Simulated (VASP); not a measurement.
# HfAs3 (Pm-3n) in VASP: relaxation of cell and atoms with r2SCAN

Aim: the relaxation of cell and atoms of HfAs3 with r2SCAN.

All numbers are computed with VASP 6.6.1; they aren't measurements. Logs are shortened: lines on timing, memory, paths and dates and some standing lists are left out, and cuts for length are marked.

**1. The cell of the first run**

The structure is cubic, space group Pm-3n (No. 223). Conventional cell: a = 5.538 Å, b = 5.538 Å, c = 5.538 Å, α = 90.00°, β = 90.00°, γ = 90.00°. Hf (site symmetry m-3) has 12 As at 3.10 Å within 4.1 Å. Within 3.6 Å of As (site symmetry -4m2) lie 10 As at 2.77 to 3.39 Å and 4 Hf at 3.10 Å.

**2. Relaxation of cell and atoms, r2SCAN**

Contents of POSCAR:

```
HfAs3
1.0
    5.5384600336      0.0000000000      0.0000000000
    0.0000000000      5.5384600336      0.0000000000
    0.0000000000      0.0000000000      5.5384600336
Hf As
2 6
Direct
    0.0000000000      0.0000000000      0.0000000000
    0.5000000000      0.5000000000      0.5000000000
    0.0000000000      0.5000000000      0.2500000000
    0.0000000000      0.5000000000      0.7500000000
    0.2500000000      0.0000000000      0.5000000000
    0.7500000000      0.0000000000      0.5000000000
    0.5000000000      0.7500000000      0.0000000000
    0.5000000000      0.2500000000      0.0000000000
```

Contents of INCAR.step1:

```
  PREC = Accurate
  ENCUT = 550
  ISMEAR = 0
  SIGMA = 0.1
  LREAL = False
  LASPH = True
  NELM = 120
  GGA = PE
  ALGO = Normal
  EDIFF = 1E-5
  LWAVE = True
  LCHARG = False
  GGA_COMPAT = False
  IBRION = 2
  ISIF = 3
  EDIFFG = -0.005
  NELMIN = 4
  NSW = 100
```

Contents of INCAR.step2:

```
  PREC = Accurate
  ENCUT = 550
  EDIFF = 1E-7
  ISMEAR = 0
  SIGMA = 0.1
  LREAL = False
  LASPH = True
  NELM = 120
  ALGO = Normal
  ISIF = 3
  LWAVE = False
  LCHARG = False
  METAGGA = R2SCAN
  LMIXTAU = True
  IBRION = 2
  NSW = 90
  EDIFFG = -0.04
  ISTART = 1
  GGA_COMPAT = False
  NELMIN = 4
```

Contents of KPOINTS:

```
Automatic mesh
0
Gamma
  4 4 4
```

Potentials or basis: VASP PAW PBE potentials, release 64 (Hf_pv, As).

Run with:

```
$ cat potpaw_PBE.64/Hf_pv/POTCAR potpaw_PBE.64/As/POTCAR > POTCAR
$ cp INCAR.step1 INCAR
$ mpirun -np 1 vasp_std > vasp.out
$ cp INCAR.step2 INCAR
$ mpirun -np 1 vasp_std > vasp.out
```

OUTCAR:

```text
PREC = Accurate
   ENCUT = 550
   EDIFF = 1E-7
   ISMEAR = 0
   LREAL = False
   LASPH = True
   NELM = 120
   ISIF = 3
   METAGGA = R2SCAN
   IBRION = 2
   NSW = 90
   EDIFFG = -0.04
   ISTART = 1
   NELMIN = 4

 ion  position               nearest neighbor table
   1  0.000  0.000  0.000-   3 3.10   4 3.10   5 3.10   6 3.10   7 3.10   8 3.10   5 3.10   6 3.10
                             3 3.10   4 3.10   7 3.10   8 3.10
   2  0.500  0.500  0.500-   3 3.10   4 3.10   5 3.10   6 3.10   7 3.10   8 3.10   7 3.10   8 3.10
                             5 3.10   6 3.10   3 3.10   4 3.10
   3  0.000  0.500  0.250-   4 2.77   4 2.77   1 3.10   2 3.10   1 3.10   2 3.10
   4  0.000  0.500  0.750-   3 2.77   3 2.77   1 3.10   2 3.10   1 3.10   2 3.10
   5  0.250  0.000  0.500-   6 2.77   6 2.77   1 3.10   1 3.10   2 3.10   2 3.10
   6  0.750  0.000  0.500-   5 2.77   5 2.77   1 3.10   1 3.10   2 3.10   2 3.10
   7  0.500  0.750  0.000-   8 2.77   8 2.77   1 3.10   2 3.10   2 3.10   1 3.10
   8  0.500  0.250  0.000-   7 2.77   7 2.77   1 3.10   2 3.10   2 3.10   1 3.10

  LATTYP: Found a simple cubic cell.
 ALAT       =     5.5384600336

  Lattice vectors:

 A1 = (   5.5384600336,   0.0000000000,   0.0000000000)
 A2 = (   0.0000000000,   5.5384600336,   0.0000000000)
 A3 = (   0.0000000000,   0.0000000000,   5.5384600336)

Analysis of symmetry for initial positions (statically):
=====================================================================
 Subroutine PRICEL returns:
 Original cell was already a primitive cell.

 Routine SETGRP: Setting up the symmetry group for a
 simple cubic supercell.

 Subroutine GETGRP returns: Found 48 space group operations
 (whereof 24 operations were pure point group operations)
 out of a pool of 48 trial point group operations.

The static configuration has the point symmetry T_h .
 The point group associated with its full space group is O_h .

Analysis of symmetry for dynamics (positions and initial velocities):
=====================================================================
 Subroutine PRICEL returns:
 Original cell was already a primitive cell.

 Routine SETGRP: Setting up the symmetry group for a
 simple cubic supercell.

 Subroutine GETGRP returns: Found 48 space group operations
 (whereof 24 operations were pure point group operations)
 out of a pool of 48 trial point group operations.

The dynamic configuration has the point symmetry T_h .
 The point group associated with its full space group is O_h .

 Subroutine INISYM returns: Found 48 space group operations
 (whereof 24 operations are pure point group operations),
 and found     1 'primitive' translations

----------------------------------------------------------------------------------------

                                     Primitive cell

  volume of cell :     169.8897

  direct lattice vectors                    reciprocal lattice vectors
     5.538460034  0.000000000  0.000000000     0.180555605  0.000000000  0.000000000
     0.000000000  5.538460034  0.000000000     0.000000000  0.180555605  0.000000000
     0.000000000  0.000000000  5.538460034     0.000000000  0.000000000  0.180555605

  length of vectors
     5.538460034  5.538460034  5.538460034     0.180555605  0.180555605  0.180555605

  position of ions in fractional coordinates (direct lattice)
     0.000000000  0.000000000  0.000000000
     0.500000000  0.500000000  0.500000000
     0.000000000  0.500000000  0.250000000
     0.000000000  0.500000000  0.750000000
     0.250000000  0.000000000  0.500000000
     0.750000000  0.000000000  0.500000000
     0.500000000  0.750000000  0.000000000
     0.500000000  0.250000000  0.000000000

  ion indices of the primitive-cell ions
   primitive index   ion index
                 1           1
                 2           2
                 3           3
                 4           4
                 5           5
                 6           6
                 7           7
                 8           8

----------------------------------------------------------------------------------------

 KPOINTS: Automatic mesh

Automatic generation of k-mesh.
 Grid dimensions read from file:
 generate k-points for:    4    4    4

 Generating k-lattice:

  Cartesian coordinates                     Fractional coordinates (reciprocal lattice)
     0.045138901  0.000000000  0.000000000     0.250000000  0.000000000  0.000000000
     0.000000000  0.045138901  0.000000000     0.000000000  0.250000000  0.000000000
     0.000000000  0.000000000  0.045138901     0.000000000  0.000000000  0.250000000

  Length of vectors
     0.045138901  0.045138901  0.045138901

  Shift w.r.t. Gamma in fractional coordinates (k-lattice)
     0.000000000  0.000000000  0.000000000

 Subroutine IBZKPT returns following result:
 ===========================================

 Found     10 irreducible k-points:

 Following reciprocal coordinates:
            Coordinates               Weight
  0.000000  0.000000  0.000000      1.000000
  0.250000  0.000000  0.000000      6.000000
  0.500000  0.000000  0.000000      3.000000
  0.250000  0.250000  0.000000     12.000000
  0.500000  0.250000  0.000000     12.000000
  0.500000  0.500000  0.000000      3.000000
  0.250000  0.250000  0.250000      8.000000
  0.500000  0.250000  0.250000     12.000000
  0.500000  0.500000  0.250000      6.000000
  0.500000  0.500000  0.500000      1.000000
   k-points           NKPTS =     10   k-points in BZ     NKDIM =     10   number of bands    NBANDS=     30
   number of dos      NEDOS =    301   number of ions     NIONS =      8
   total plane-waves  NPLWV =  74088
   dimension x,y,z NGX =    42 NGY =   42 NGZ =   42
   dimension x,y,z NGXF=    84 NGYF=   84 NGZF=   84
   ions per type =               2   6
   NGX,Y,Z   is equivalent  to a cutoff of  12.61, 12.61, 12.61 a.u.
   NGXF,Y,Z  is equivalent  to a cutoff of  25.21, 25.21, 25.21 a.u.
 SYSTEM =  unknown system
   PREC   = accura    normal or accurate (medium, high low for compatibility)
   ISTART =      1    job   : 0-new  1-cont  2-samecut
   ICHARG =      0    charge: 1-file 2-atom 10-const
   ISPIN  =      1    spin polarized calculation?
   LNONCOLLINEAR =      F non collinear calculations
   LSORBIT =      F    spin-orbit coupling
   LASPH  =      T    aspherical Exc in radial PAW
   ENCUT  =  550.0 eV  40.42 Ry    6.36 a.u.  10.59 10.59 10.59*2*pi/ulx,y,z
   NELM   =    120;   NELMIN=  4; NELMDL=  0     # of ELM steps
   EDIFF  = 0.1E-06   stopping-criterion for ELM
   LREAL  =      F    real-space projection
   EDIFFG = -.4E-01   stopping-criterion for IOM
   NSW    =     90    number of steps for IOM
   IBRION =      2    ionic relax: 0-MD 1-quasi-New 2-CG
   NFREE  =      1    steps in history (QN), initial steepest desc. (CG)
   ISIF   =      3    stress and relaxation
   ISYM   =      2    0-nonsym 1-usesym 2-fastsym
   POTIM  = 0.5000    time-step for ionic-motion
   TEBEG  =    0.0;   TEEND  =   0.0 temperature during run
   PSTRESS=    0.0 pullay stress
   NELECT =      50.0000    total number of electrons
   NUPDOWN=      -1.0000    fix difference up-down
   EMIN   =  10.00;   EMAX   =-10.00  energy-range for DOS
   EFERMI =   0.00;   METHOD = LEGACY
   ISMEAR =     0;   SIGMA  =   0.10  broadening in eV -4-tet -1-fermi 0-gaus
   EFERMI_NEDOS =   21; number of points for ismear=-14 and -15
   IALGO  =     38    algorithm
   IMIX   =      4    mixing-type and parameters
     AMIX     =   0.40;   BMIX     =  1.00
     AMIX_MAG =   1.60;   BMIX_MAG =  1.00
  volume/ion in A,a.u.               =      21.24       143.31
  Fermi-wavevector in a.u.,A,eV,Ry     =   1.088953  2.057823 16.134042  1.185819
  Thomas-Fermi vector in A             =   2.225146
   LORBIT       =      0    0 simple, 1 ext, 2 COOP (PROOUT), +10 PAW based schemes
   METAGGA = R2SCAN    functional components
   LHFCALC =     F    Hartree Fock is set to
   AEXX    =    0.0000 exact exchange contribution
   IVDW    =     0    specifies the selected vdW correction
   LEPSILON=     F    determine dielectric tensor
   LRPA    =     F    only Hartree local field effects (RPA)
 conjugate gradient relaxation of ions
 non-spin polarized calculation
 Gauss-broadening in eV      SIGMA  =   0.10
  energy-cutoff  :      550.00
  volume of cell :      169.89
 maximum number of plane-waves:      4995
   NGX = 21   NGY = 21   NGZ = 21

--------------------------------------- Ionic step        1  -------------------------------------------

 number of electron      49.9999990 magnetization

 Free energy of the ion-electron system (eV)
  ---------------------------------------------------
  ext. energy  EPLUGINS =         0.00000000
  ---------------------------------------------------
  free energy    TOTEN  =      -178.92763274 eV

  energy without entropy =     -178.88760314  energy(sigma->0) =     -178.90761794

------------------------ aborting loop because EDIFF is reached ----------------------------------------

  FORCE on cell =-STRESS in cart. coord.  units (eV):
  Direction    XX          YY          ZZ          XY          YZ          ZX
  --------------------------------------------------------------------------------------
  -------------------------------------------------------------------------------------
  Total      -11.8689758    -11.8689758    -11.8689758      0.0000000      0.0000000     -0.0000000
  in kB     -111.9326402   -111.9326402   -111.9326402      0.0000000      0.0000000     -0.0000000
  external PRESSURE =    -111.9326402 kB  Pullay stress =       0.0000000 kB
[... 69 lines left out ...]
  energy  without entropy=     -179.3169182995  energy(sigma->0) =     -179.33320649

--------------------------------------- Ionic step        3  -------------------------------------------

 number of electron      50.0000010 magnetization

 Free energy of the ion-electron system (eV)
  ---------------------------------------------------
  ext. energy  EPLUGINS =         0.00000000
  ---------------------------------------------------
  free energy    TOTEN  =      -179.77289436 eV

  energy without entropy =     -179.74566899  energy(sigma->0) =     -179.75928168

 E-fermi :   6.4634     XC(G=0): -11.8255

 val. band max:        6.4624431795   @ k =   0.2500   0.0000   0.0000
 cond. band min:       6.5312544763   @ k =   0.5000   0.2500   0.0000
 fundamental gap:      0.0688112967
 Fermi energy:         6.4633512929

 k-point     1 :       0.0000    0.0000    0.0000
  band No.  band energies     occupation
      1     -25.9789      2.00000
      2     -25.9789      2.00000
      3     -25.9789      2.00000
      4     -25.9668      2.00000
      5     -25.9668      2.00000
      6     -25.9668      2.00000
[... 354 lines left out ...]
  FREE ENERGIE OF THE ION-ELECTRON SYSTEM (eV)
  ---------------------------------------------------
  free  energy   TOTEN  =      -179.7728943636 eV

  energy  without entropy=     -179.7456689872  energy(sigma->0) =     -179.75928168

 reached required accuracy - stopping structural energy minimisation
```

It took 20 min on 1 thread of Oxide Virtual Turin-like, shared host; peak memory 0.28 GiB.

Results:

```yaml
Free_energy: -179.7729 eV
Relaxed_volume: 18.58 Å³/atom
Relaxed_cell: a = 5.297 Å, b = 5.297 Å, c = 5.297 Å, α = 90.00°, β = 90.00°, γ = 90.00°
Space_group_after_relaxing_to_0.1_Å: Pm-3n (No. 223)
Energy_gained_by_relaxing: 105.7 meV/atom
Ionic_steps: 3
Pressure_after_relaxing: -0.1 GPa
```

The path:
| step | energy change (eV) | largest force (eV/Å) | pressure (GPa) | volume (Å³) |
| --- | --- | --- | --- | --- |
| 1 | 0.0000 | 0.0000 | -11.19 | 169.89 |
| 2 | -0.4219 | 0.0000 | 11.61 | 135.96 |
| 3 | -0.8453 | 0.0000 | -0.10 | 148.62 |

Final structure:
```
CELL_PARAMETERS angstrom
5.29693 0.00000 0.00000
0.00000 5.29693 0.00000
0.00000 0.00000 5.29693
ATOMIC_POSITIONS crystal
Hf 0.00000 0.00000 0.00000
Hf 0.50000 0.50000 0.50000
As 0.00000 0.50000 0.25000
As 0.00000 0.50000 0.75000
As 0.25000 0.00000 0.50000
As 0.75000 0.00000 0.50000
As 0.50000 0.75000 0.00000
As 0.50000 0.25000 0.00000
```

Caveat: the highest band isn't always empty, so the run may have too few bands; the PAW data sets were made with another functional, which shifts forces and pressure a little; spin-orbit coupling is left out, which moves the levels of the heavy elements.

A second look at the settings:

The output of the VASP run above holds a warning:

```
Your highest band is occupied at some k-points! Unless you are
performing a calculation for an insulator or semiconductor, without
unoccupied bands, you have included TOO FEW BANDS!! Please increase
the parameter NBANDS in file INCAR to ensure that the highest band
is unoccupied at all k-points. It is always recommended to include
a few unoccupied bands to accelerate the convergence of
molecular-dynamics runs (even for insulators or semiconductors),
since the presence of unoccupied bands improves wavefunction
prediction and helps to suppress 'band-crossings'.
```

With 30 bands the highest one wasn't always empty. A run without an empty band can't tell whether further states should be occupied, and if they should, its results are off.

The run was repeated with this line in the INCAR, all else as before:

```
NBANDS = 42
```

The warning no longer appears.

|  | first run | second run |
| --- | --- | --- |
| energy per atom, σ → 0 (eV) | -22.4699 | -22.4699 |
| relaxed volume per atom (Å³) | 18.58 | 18.58 |
| relaxed length of the first cell vector (Å) | 5.297 | 5.297 |

Here the values hardly move, which could only be known by checking.

Both runs used VASP 6.6.1, the later one in a build with local bug fixes. The second took 9.8 min on one core of an Intel Xeon 6975P-C, on a shared host.
